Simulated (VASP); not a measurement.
Here is a VASP 6.6.1 calculation.

Contents of POSCAR:

```
GaAs
1.0
    0.0444198962      2.8638987323      2.8638987323
    2.8638987323      0.0444198962      2.8638987323
    2.8638987323      2.8638987323      0.0444198962
Ga As
1 1
Direct
    0.0009930147      0.0009930147      0.0009930147
    0.2490069853      0.2490069853      0.2490069853
```

INCAR.step1

```
SYSTEM = GaAs
  ALGO = Normal
  EDIFF = 1E-8
  ENCUT = 500
  GGA = PS
  ISMEAR = 0
  LASPH = .True.
  LCHARG = .False.
  LREAL = .False.
  LWAVE = .True.
  NELM = 80
  PREC = Accurate
  SIGMA = 0.01
```

INCAR.step2

```
SYSTEM = GaAs
  ALGO = Exact
  EDIFF = 1E-8
  ENCUT = 500
  GGA = PS
  ISMEAR = 0
  ISTART = 1
  LASPH = .True.
  LCHARG = .False.
  LOPTICS = .True.
  LREAL = .False.
  LWAVE = .True.
  NBANDS = 260
  NELM = 1
  PREC = Accurate
  SIGMA = 0.01
```

INCAR.step3

```
SYSTEM = GaAs
  ALGO = EVGW0
  EDIFF = 1E-8
  ENCUT = 500
  ENCUTGW = 180.0
  GGA = PS
  ISMEAR = 0
  ISTART = 1
  LASPH = .True.
  LCHARG = .False.
  LREAL = .False.
  LWAVE = .False.
  NBANDS = 260
  NBANDSGW = 17
  NELMGW = 1
  NOMEGA = 48
  PREC = Accurate
  PRECFOCK = Fast
  SIGMA = 0.01
```

KPOINTS

```
k-points
0
Gamma
  6 6 6
  0 0 0
```

Potentials or basis: VASP PAW PBE potentials, release 64 (Ga_d_GW, As_GW).

Command:

```bash
$ cat potpaw_PBE.64/Ga_d_GW/POTCAR potpaw_PBE.64/As_GW/POTCAR > POTCAR
$ cp INCAR.step1 INCAR
$ mpirun -np 1 vasp_std > vasp.out
$ cp INCAR.step2 INCAR
$ mpirun -np 1 vasp_std > vasp.out
$ cp INCAR.step3 INCAR
$ mpirun -np 1 vasp_std > vasp.out
```

**Question.** Predict the quasiparticle gap.

**Answer.** 1.09 eV.

**Question.** What does it give for the least direct quasiparticle gap?

**Answer.** 1.09 eV.

**Question.** What does it give for the band gap on the k mesh, mean-field level?

**Answer.** 0.26 eV, direct.

Caveat: screening cutoff and mesh are small and nothing is extrapolated, so the quasiparticle values aren't converged. A k mesh can miss the band edges.

Time and hardware: the VASP run behind this (2 atoms in its input) took 33 min of wall time on one MPI rank of Intel Xeon 6975P-C (Granite Rapids). The host was shared with other jobs, which can slow a run.

Follow-up:

There is a warning in the output of the VASP run above:

```
Automatic setting of frequency mesh for GW failed. Frequency mesh
properly not suitable for determining QP energies. Consider
increasing number of kpoints.
```

The frequency grid, with NOMEGA = 48 and OMEGAMAX left to VASP, is too coarse for a Kohn–Sham gap of 0.26 eV. The warning speaks of k-points, but it appears when OMEGAMAX/NOMEGA is more than about half the Kohn–Sham gap, and a denser frequency grid ends it on the same k mesh.

So the calculation was run again with these lines in the INCAR, all else as before:

```
NOMEGA = 256
OMEGAMAX = 30
```

The warning no longer appears. A third run, with NOMEGA = 384, tests whether that is enough.

|  | first run | second run | third run |
| --- | --- | --- | --- |
| quasiparticle gap (eV) | 1.09 | 1.06 | 1.05 |

Here the coarse grid did little harm: the three gaps lie within 0.04 eV. That could only be known by checking. The k mesh, the bands and the response cutoff are unchanged, so this says nothing about their convergence.

All runs used VASP 6.6.1, the later ones in a build with local bug fixes that don't change this comparison. The second took 55 min on one core of an Intel Xeon 6975P-C, on a shared host.
